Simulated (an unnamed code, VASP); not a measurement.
## GeBr2: VASP beside the unnamed code

One calculation is typed for both programs; each brings its own data sets. How far apart do they land? The cell is generated by rule, not measured, and may not be a known phase. The cell is taken from a series of VASP runs on this material, whose earlier steps may have relaxed, scaled or displaced it; both programs get it as it stands. Valence electrons are named where the data sets of a main pair hold unlike numbers.

Main program and level: unnamed code; plane waves, with VASP 6.6.1 beside it; PBE and PBE, spin-orbit coupling.

The structure was built from a prototype and need not be the compound's stable phase.

## 1. Starting point

Symmetry: Fm-3m, No. 225, cubic system. Conventional cell: a = 6.461 Å, b = 6.461 Å, c = 6.461 Å, α = 90.00°, β = 90.00°, γ = 90.00°. Nearest to Ge lie 8 Br at 2.80 Å. Nearest to Br lie 4 Ge at 2.80 Å. Farther neighbours and most contacts between anions are not listed.

Coordinates:

```cif
data_structure
_symmetry_space_group_name_H-M 'P 1'
_symmetry_Int_Tables_number 1
_cell_length_a 4.5685
_cell_length_b 4.5685
_cell_length_c 4.5685
_cell_angle_alpha 60.000
_cell_angle_beta 60.000
_cell_angle_gamma 60.000
_cell_volume 67.42
loop_
_atom_site_label
_atom_site_type_symbol
_atom_site_fract_x
_atom_site_fract_y
_atom_site_fract_z
_atom_site_occupancy
Ge1 Ge 0.00000 0.00000 0.00000 1
Br2 Br 0.25000 0.25000 0.25000 1
Br3 Br 0.75000 0.75000 0.75000 1
```

## 2. VASP: band structure, PBE

Levels along a path test the potential and the projectors away from the mesh points.

Lines of VASP's logs that name or quote its potential files are left out.

Contents of INCAR:

```
SYSTEM = GeBr2
PREC = Accurate
ENCUT = 410
EDIFF = 1E-06
NELM = 100
ISMEAR = 0
SIGMA = 0.02
LREAL = .FALSE.
ALGO = Normal
GGA = PE
NBANDS = 27
LORBIT = 11
LWAVE = .FALSE.
LCHARG = .FALSE.
KPAR = 4
ISIF = 2
```

Contents of POSCAR:

```
GeBr2
1.0
    0.0000000000      3.2303900000      3.2303900000
    3.2303900000      0.0000000000      3.2303900000
    3.2303900000      3.2303900000      0.0000000000
Ge Br
1 2
Direct
    0.0000000000      0.0000000000      0.0000000000
    0.2500000000      0.2500000000      0.2500000000
    0.7500000000      0.7500000000      0.7500000000
```

Contents of KPOINTS:

```
Automatic mesh
0
Gamma
10 10 10
0 0 0
```

Contents of KPOINTS_OPT:

```
Line mode
24
Line-mode
Reciprocal
  0.00000000   0.00000000   0.00000000 GAMMA
  0.50000000   0.00000000   0.50000000 X

  0.50000000   0.00000000   0.50000000 X
  0.50000000   0.25000000   0.75000000 W

  0.50000000   0.25000000   0.75000000 W
  0.37500000   0.37500000   0.75000000 K

  0.37500000   0.37500000   0.75000000 K
  0.00000000   0.00000000   0.00000000 GAMMA

  0.00000000   0.00000000   0.00000000 GAMMA
  0.50000000   0.50000000   0.50000000 L

  0.50000000   0.50000000   0.50000000 L
  0.62500000   0.25000000   0.62500000 U

  0.62500000   0.25000000   0.62500000 U
  0.50000000   0.25000000   0.75000000 W

  0.50000000   0.25000000   0.75000000 W
  0.50000000   0.50000000   0.50000000 L

  0.50000000   0.50000000   0.50000000 L
  0.37500000   0.37500000   0.75000000 K

  0.62500000   0.25000000   0.62500000 U
  0.50000000   0.00000000   0.50000000 X
```

PAW data sets: Ge_d and Br (PBE family, release 64).

Command:

```console
$ mpirun -np 4 vasp_std
```

Numbers of over 12 decimals in the logs are rounded to 6 here.

The program printed:

```text
[banner, memory and clock lines left out]
running    4 mpi-ranks, on    1 nodes
 distrk:  each k-point on    1 cores,    4 groups
 distr:  one band on    1 cores,    1 groups

 POSCAR found type information on POSCAR GeBr
 POSCAR found :  2 types and       3 ions
 LDA part: xc-table for (Slater+PW92), standard interpolation
 POSCAR, INCAR and KPOINTS ok, starting setup
 FFT: planning ... GRIDC
 FFT: planning ... GRID_SOFT
 FFT: planning ... GRID
 WAVECAR not read
 entering main loop
       N       E                     dE             d eps       ncg     rms          rms(c)
DAV:   1     0.217977458944E+03    0.21798E+03   -0.10742E+04  3304   0.169E+03
DAV:   2     0.221249548805E+02   -0.19585E+03   -0.18041E+03  2887   0.514E+02
DAV:   3    -0.741233959387E+01   -0.29537E+02   -0.29189E+02  2985   0.100E+02
DAV:   4    -0.841394477612E+01   -0.10016E+01   -0.10007E+01  3126   0.205E+01
DAV:   5    -0.842907716270E+01   -0.15132E-01   -0.15131E-01  3054   0.285E+00    0.780E+00
DAV:   6    -0.823215513057E+01    0.19692E+00   -0.33465E-01  3578   0.327E+00    0.455E+00
DAV:   7    -0.822650281046E+01    0.56523E-02   -0.14192E-01  3066   0.157E+00    0.140E+00
DAV:   8    -0.822745595469E+01   -0.95314E-03   -0.21263E-02  3236   0.119E+00    0.133E-01
DAV:   9    -0.822723650879E+01    0.21945E-03   -0.21539E-03  3342   0.486E-01    0.673E-02
DAV:  10    -0.822734840487E+01   -0.11190E-03   -0.23446E-04  2789   0.819E-02    0.345E-02
DAV:  11    -0.822738220609E+01   -0.33801E-04   -0.54469E-05  2792   0.405E-02    0.205E-02
DAV:  12    -0.822738147040E+01    0.73569E-06   -0.41397E-06  3022   0.112E-02
   1 F= -.82273815E+01 E0= -.82273815E+01  d E =-.590680E-16
 Start KPOINTS_OPT (optional k-point list driver)
k-point batch [1-47\240]
       N       E                     dE             ncg
DAV:   1    -0.439240123880E+03   -0.28967E+05     3279
DAV:   2    -0.975632733849E+04   -0.93171E+04     2861
DAV:   3    -0.111419031182E+05   -0.13856E+04     2974
DAV:   4    -0.111901038673E+05   -0.48201E+02     2958
DAV:   5    -0.111908103310E+05   -0.70646E+00     3000
DAV:   6    -0.111908247427E+05   -0.14412E-01     3041
DAV:   7    -0.111908251605E+05   -0.41783E-03     3026
DAV:   8    -0.111908251749E+05   -0.14397E-04     2758
DAV:   9    -0.111908251755E+05   -0.54907E-06     1818
[...]
k-point batch [236-240\240]
       N       E                     dE             ncg
DAV:   1     0.314771939064E+05   -0.40780E+04      372
DAV:   2     0.305248510277E+05   -0.95234E+03      302
DAV:   3     0.303834213564E+05   -0.14143E+03      316
DAV:   4     0.303786473177E+05   -0.47740E+01      291
DAV:   5     0.303785792030E+05   -0.68115E-01      307
DAV:   6     0.303785777531E+05   -0.14499E-02      318
DAV:   7     0.303785777108E+05   -0.42277E-04      301
DAV:   8     0.303785777094E+05   -0.14192E-05      278
DAV:   9     0.303785777093E+05   -0.52190E-07      168
```

From OUTCAR (step 2):

```text
ion  position               nearest neighbor table
   1  0.000  0.000  0.000-   3 2.80   3 2.80   3 2.80   2 2.80   3 2.80   2 2.80   2 2.80   2 2.80

  LATTYP: Found a face centered cubic cell.
 ALAT       =     6.4607800000

 Subroutine GETGRP returns: Found 48 space group operations
 (whereof 48 operations were pure point group operations)

The static configuration has the point symmetry O_h .

 Found     47 irreducible k-points:

   k-points           NKPTS =     47   k-points in BZ     NKDIM =     47   number of bands    NBANDS=     27

   dimension x,y,z NGX =    30 NGY =   30 NGZ =   30
   dimension x,y,z NGXF=    60 NGYF=   60 NGZF=   60

   ENCUT  =  410.0 eV  30.13 Ry    5.49 a.u.   7.54  7.54  7.54*2*pi/ulx,y,z

   NELECT =      28.0000    total number of electrons

 k-points in reciprocal lattice and weights: Automatic mesh
   0.00000000  0.00000000  0.00000000       0.001
   0.10000000  0.00000000  0.00000000       0.008
   0.20000000  0.00000000  0.00000000       0.008
   0.30000000  0.00000000  0.00000000       0.008
   0.40000000  0.00000000  0.00000000       0.008
   0.50000000  0.00000000  0.00000000       0.004
   0.10000000  0.10000000  0.00000000       0.006
   0.20000000  0.10000000  0.00000000       0.024
   0.30000000  0.10000000  0.00000000       0.024
[...]
-0.30000000  0.40000000  0.20000000       0.024
  -0.30000000  0.50000000  0.20000000       0.012

 average (electrostatic) potential at core
       1 -75.1519       2 -61.3190       3 -61.3190

 E-fermi :   4.1389

 k-point     1 :       0.0000    0.0000    0.0000
  band No.  band energies     occupation
    ...
     10       0.2209      2.00000
     11       0.2209      2.00000
     12       1.9040      2.00000
     13       1.9040      2.00000
     14       1.9040      2.00000
     15       5.8576      0.00000
     16       5.8576      0.00000
     17       5.8576      0.00000
     18      10.5184      0.00000
     19      10.5184      0.00000
    ...

 k-point     2 :       0.1000    0.0000    0.0000
  band No.  band energies     occupation
    ...
     10       0.1992      2.00000
     11       0.1992      2.00000
     12       1.8359      2.00000
     13       1.8359      2.00000
     14       2.4196      2.00000
     15       5.9265      0.00000
     16       5.9779      0.00000
     17       5.9780      0.00000
     18      10.7795      0.00000
     19      10.7795      0.00000
    ...

 k-point     3 :       0.2000    0.0000    0.0000
  band No.  band energies     occupation
    ...
     10       0.1544      2.00000
     11       0.1544      2.00000
     12       1.6460      2.00000
     13       1.6460      2.00000
     14       3.2080      2.00000
     15       6.3464      0.00000
     16       6.3464      0.00000
     17       6.3636      0.00000
     18      11.4733      0.00000
     19      11.4733      0.00000
    ...

  Total        6.2549651      6.2549651      6.2549651      0.0000000      0.0000000      0.0000000
  in kB      148.6416809    148.6416809    148.6416809      0.0000000      0.0000000      0.0000000
  external PRESSURE =     148.6416809 kB  Pullay stress =       0.0000000 kB

  energy-cutoff  :      410.00
  volume of cell :       67.42
      direct lattice vectors                 reciprocal lattice vectors
     0.000000000  3.230390000  3.230390000    -0.154780073  0.154780073  0.154780073
     3.230390000  0.000000000  3.230390000     0.154780073 -0.154780073  0.154780073
     3.230390000  3.230390000  0.000000000     0.154780073  0.154780073 -0.154780073

 POSITION                                       TOTAL-FORCE (eV/Angst)
 -----------------------------------------------------------------------------------
      0.00000      0.00000      0.00000        -0.000000      0.000000      0.000000
      1.61519      1.61519      1.61519        -0.000000     -0.000000     -0.000000
      4.84558      4.84558      4.84558         0.000000      0.000000      0.000000
 -----------------------------------------------------------------------------------
    total drift:                                0.000000     -0.000000     -0.000000

  FREE ENERGIE OF THE ION-ELECTRON SYSTEM (eV)
  ---------------------------------------------------
  free  energy   TOTEN  =        -8.2273814704 eV

  energy  without entropy=       -8.2273814704  energy(sigma->0) =       -8.22738147

 total charge
# of ion       s       p       d       tot
------------------------------------------
    1        1.425   0.587  10.041  12.053
    2        1.630   3.253   0.033   4.916
    3        1.630   3.253   0.033   4.916
--------------------------------------------------
tot          4.685   7.092  10.107  21.885

[... 3 further parts left out ...]
```

The run ends at a pressure of 14.86 GPa.

## 3. The unnamed code: band structure, PBE

The unnamed code runs on its default PAW (the set named soft_2) files.

The same cell, functional, mesh and smearing now go to the unnamed code, which takes its cutoff from its data sets.

Contents of input.yaml:

```yaml
crystal:
  lattice:
    - [0.0, 3.23039, 3.23039]
    - [3.23039, 0.0, 3.23039]
    - [3.23039, 3.23039, 0.0]
  atoms:
    - { symbol: Ge, position: [0.0, 0.0, 0.0] }
    - { symbol: Br, position: [0.25, 0.25, 0.25] }
    - { symbol: Br, position: [0.75, 0.75, 0.75] }
hamiltonian:
  xc: pbe
  pseudopotentials: { kind: paw }
kpoints:
  mp_grid: { grid: [10, 10, 10] }
  band_path:
    path:
      - [0.0, 0.0, 0.0]
      - [0.17391, 0.0, 0.17391]
      - [0.19565, 0.0, 0.19565]
      - [0.34783, 0.0, 0.34783]
      - [0.5, 0.0, 0.5]
      - [0.5, 0.08696, 0.58696]
      - [0.5, 0.18478, 0.68478]
      - [0.49457, 0.25543, 0.75]
      - [0.45109, 0.29891, 0.75]
      - [0.40761, 0.34239, 0.75]
      - [0.34239, 0.34239, 0.68478]
      - [0.21196, 0.21196, 0.42391]
      - [0.08152, 0.08152, 0.16304]
      - [0.04348, 0.04348, 0.04348]
      - [0.23913, 0.23913, 0.23913]
      - [0.41304, 0.41304, 0.41304]
      - [0.5, 0.5, 0.5]
      - [0.5163, 0.46739, 0.5163]
      - [0.55978, 0.38043, 0.55978]
      - [0.6087, 0.28261, 0.6087]
      - [0.60326, 0.25, 0.64674]
      - [0.55978, 0.25, 0.69022]
      - [0.5163, 0.25, 0.7337]
      - [0.5, 0.30435, 0.69565]
      - [0.5, 0.3913, 0.6087]
      - [0.5, 0.47826, 0.52174]
      - [0.47283, 0.47283, 0.55435]
      - [0.42391, 0.42391, 0.65217]
      - [0.38043, 0.38043, 0.73913]
      - [0.59239, 0.18478, 0.59239]
      - [0.54891, 0.09783, 0.54891]
      - [0.5, 0.0, 0.5]
    npoints: 1
scf:
  occupations: { method: gaussian, width: 0.02 }
  n_extra_bands: 7
output:
  forces: true
  stress: true
  eigenvalues: true
```

Command:

```console
$ dft run input.yaml --threads 2 --pin off --max-ram 4608MiB --backend cpu --events-out ev --progress --plain --runs-dir out
```

The program printed:

```text
scf.n_extra_bands = 7 over 14 filled bands (N_el = 28.0): the run solves 21 bands
Engine: dft, aarch64-unknown-linux-gnu
Pseudopotentials: kind: paw
Pseudopotential: Ge, paw, valence charge 14, recommended cutoff 420 eV (normal), Ge.paw
Pseudopotential: Br, paw, valence charge 7, recommended cutoff 420 eV (normal), Br.paw
Functional definition: PBE
  parameter kappa = 0.804
  parameter beta = 0.066725
  exchange = pbe_x(kappa = kappa, mu = beta*pi^2/3)
  correlation = pbe_c(beta = beta)
Crystal: 3 atoms, lattice volume = 67.421 Å³
Basis set: ecut = 420 eV, 1363 PW (Γ), exchange–correlation on 64×64×64 points (8 copies of the dense FFT grid, shifted against one another)
Bands: 21, of which v1, the nominal top of the filled ones, is band 14 counted from 1 (13 counted from 0)
Symmetry: 48 space group operations
Space group: Fm-3m (ITA 225), of the structure as read, at distance tolerance 4.1e-5 Å
k-points: 47 of 1000
Non-local potential: Ge, projectors of the file, l = 0: 2, l = 1: 2, l = 2: 3, l = 3: 1
Non-local potential: Br, projectors of the file, l = 0: 2, l = 1: 2, l = 2: 2
PAW form: soft (Blöchl's): semilocal exchange-correlation on the pseudo side does not see the compensation charge
PAW one-centre angular grid: Ge, 590 points (default); XC on 64 Gauss nodes
PAW one-centre angular grid: Br, 110 points (default); XC on 64 Gauss nodes
Initial density: superposition of atomic densities (neutral atoms: chi_scale 0, normalization atom), corrected by the library's trained network
Initial wavefunctions: pseudopotential atomic-orbital guess
Functional: x = pbe(κ = 0.804, μ = 0.219515), c = pbe(β = 0.066725)
SCF iter   1: F=—  HF=-9861.777103 eV  |F-HF|=—  |Δ(HF+E_count)|=         —  Δρ=1.15e-3  dr2=4.75e-4  ethr=1.77e-3  ⟨swp⟩=7.5  Hψ=5306  notcnv=0
preconditioner: auto → none  [insulator: Δε(μ)=1.435 eV  Ē_g=12.724 eV  σ=0.020 eV  W_gap=1.00  n_scr=14 (ndim 8)  ℏωp=19.2 eV  f_vac=0.045  D(μ)=0.00/eV (n_scr^D=0)  ε∞_Penn≈3.3]
SCF iter   2: F=—  HF=-9861.776670 eV  |F-HF|=—  |Δ(HF+E_count)|=   4.33e-4  Δρ=4.81e-4  dr2=6.42e-5  ethr=1.70e-6  ⟨swp⟩=3.1  Hψ=2699  notcnv=0  defer=93
SCF iter   3: F=—  HF=-9861.776929 eV  |F-HF|=—  |Δ(HF+E_count)|=   2.59e-4  Δρ=2.60e-4  dr2=1.81e-5  ethr=2.29e-7  ⟨swp⟩=2.0  Hψ=1769  notcnv=0  defer=93
SCF iter   4: F=—  HF=-9861.777058 eV  |F-HF|=—  |Δ(HF+E_count)|=   1.29e-4  Δρ=8.59e-5  dr2=2.17e-6  ethr=6.47e-8  ⟨swp⟩=2.0  Hψ=1533  notcnv=0  defer=93
SCF iter   5: F=—  HF=-9861.777072 eV  |F-HF|=—  |Δ(HF+E_count)|=   1.38e-5  Δρ=2.11e-5  dr2=5.60e-7  ethr=7.77e-9  ⟨swp⟩=2.3  Hψ=1749  notcnv=0  defer=93
SCF iter   6: F=-9861.777072 eV  HF=-9861.777072 eV  |F-HF|=2.53e-8  |Δ(HF+E_count)|=   1.25e-7  Δρ=3.04e-6  dr2=5.66e-9  ethr=3.57e-10  ⟨swp⟩=8.5  Hψ=5065  notcnv=0
SCF 1 converged in 6 iterations: F = -9861.777072 eV  dr2 = 5.66e-9
  greatest PAW one-centre occupation: 0.999 electrons in one spin orbital (limit 2), on the Ge atom at site 0 (counted from 0), in its partial waves of l = 2
NSCF: frozen V_eff on 32 k-points
SCF converged after 6 iterations
Free energy (F): -9861.777072 eV
Harris-Foulkes:  -9861.777072 eV  (|F-HF|=2.53e-8)
Internal energy: -9861.777072 eV  (E = F + TS)
E sigma→0 (E₀):  -9861.777072 eV
Fermi energy:    7.866464 eV
--- Per-component energies (eV) ---
  E_band       = -152.499089
  E_kinetic    = 382.378820
  E_local      = -2935.883818  (includes V_loc(G=0)·N_el)
  E_nonlocal   = 553.952811
  E_hartree    = 1221.752799
  E_xc         = -606.747688
  E_vxc        = -274.391590  (∫ρ·V_xc dr)
  E_paw        = -6505.762106  (= ΣΔE_a)
  E_vpaw       = -322.060868  (= ΣTr[D̂ρ^β])
  E_aug_tail   = 0.000269  (compensation charges beyond the density's cutoff)
  E_ewald      = -1971.468159
  E_smearing   = -0.000000  (= −TS)
  E_closure    = 0.000000  (closes the sum)
  Σ components = -9861.777072   (vs F -9861.777072, Δ=0.00e0)
--- Forces (eV/Å), atoms counted from 1 ---
  atom   1  Ge    -0.00000000     0.00000000    -0.00000000
  atom   2  Br    -0.00000000    -0.00000000     0.00000000
  atom   3  Br    -0.00000000    -0.00000000     0.00000000
  max |Σ_I F_I| component: 1.11e-16 eV/Å
--- Stress (GPa, compression-positive) ---
       15.010251       0.000000      -0.000000
       -0.000000      15.010251       0.000000
       -0.000000       0.000000      15.010251
  P = ⅓ Tr σ = 15.0103 GPa (150.103 kbar)
--- Band table (eV; the first three rows and the last of 47) ---
  k-point 0: bands = [... 10 lower, 3.3360, 5.0189, 5.0189, 5.0189, 8.9742, 8.9742, 8.9742, 13.6351, ... 3 higher]
  k-point 1: bands = [... 10 lower, 3.3143, 4.9508, 4.9508, 5.5348, 9.0431, 9.0945, 9.0945, 13.8966, ... 3 higher]
  k-point 2: bands = [... 10 lower, 3.2694, 4.7610, 4.7610, 6.3237, 9.4630, 9.4630, 9.4803, 14.5909, ... 3 higher]
  k-point 46: bands = [... 10 lower, 4.2209, 5.7665, 6.6325, 6.8575, 10.6841, 10.9845, 11.6234, 14.8773, ... 3 higher]
```

It took 4.9 s on 2 threads of Arm Neoverse N1, shared host; peak memory 0.35 GiB.

Reading the cycles: dr2 is the Hartree energy of the density residual (eV), the measure of convergence; HF is the Harris–Foulkes estimate of the energy, which meets the free energy F at convergence.

## 4. Differences

Known differences besides the potentials themselves: the cutoff is 420 eV in the unnamed code and 410 eV in VASP; VASP leaves aspherical gradient terms in its spheres out (LASPH is not set), the unnamed code keeps them. Total energies have different zeros and are not compared.

Both answers:

```
                     quantity  unnamed  VASP  difference
               pressure (GPa)   15.01  14.86       +0.15
gap over the path points (eV)   1.432  1.431      +0.001
```

Levels at points of the path, from each program's valence-band top (eV; 4 filled, then empty):

```
k (reciprocal lattice)                                 unnamed                                    VASP
     0.000 0.000 0.000  -3.81 -2.13 -2.13 -2.13 1.82 1.82 1.82  -3.81 -2.13 -2.13 -2.13 1.82 1.82 1.82
     0.174 0.000 0.174  -3.00 -1.84 -1.64 -1.64 1.44 2.72 2.72  -3.00 -1.84 -1.64 -1.64 1.44 2.72 2.72
     0.196 0.000 0.196  -2.80 -1.82 -1.55 -1.55 1.43 2.93 2.93  -2.80 -1.82 -1.54 -1.54 1.43 2.93 2.93
     0.348 0.000 0.348  -2.00 -1.12 -0.96 -0.96 1.87 4.41 4.41  -2.00 -1.11 -0.96 -0.96 1.87 4.41 4.41
     0.500 0.000 0.500  -2.15 -0.69 -0.69 -0.10 2.34 4.98 4.98  -2.15 -0.69 -0.69 -0.10 2.34 4.98 4.98
     0.500 0.087 0.587  -1.93 -1.33 -0.65 -0.14 2.83 4.47 4.89  -1.93 -1.33 -0.65 -0.14 2.83 4.47 4.88
     0.500 0.185 0.685  -2.71 -1.44 -0.54 -0.27 3.62 3.71 4.55  -2.71 -1.44 -0.54 -0.27 3.62 3.71 4.54
     0.495 0.255 0.750  -3.54 -1.30 -0.48 -0.34 3.40 4.15 4.22  -3.54 -1.30 -0.48 -0.34 3.40 4.15 4.22
     0.451 0.299 0.750  -2.93 -1.32 -0.68 -0.32 3.55 3.95 4.39  -2.93 -1.32 -0.68 -0.32 3.55 3.95 4.39
     0.408 0.342 0.750  -2.31 -1.35 -1.12 -0.30 3.85 3.87 4.38  -2.31 -1.35 -1.11 -0.29 3.85 3.87 4.38
```

Among the levels compared at these points, filled levels agree within 1 meV and empty ones within 2 meV.

[end of part 1 of 2]

[Lines on the potential files, build, host, timing and source positions are cut from VASP's logs without a mark.]

[Logs are printed without paths, hosts, clocks, repeated set-up lines and the standing remarks that a program may print on its own settings, such as how far it seeks lower states.]

[Hosts, paths, dates, database ids (printed as entryN), source tags and the programs' standing remarks are cut or masked in the printed files.]

[VASP runs that did not converge can be left out without a line of their own.]
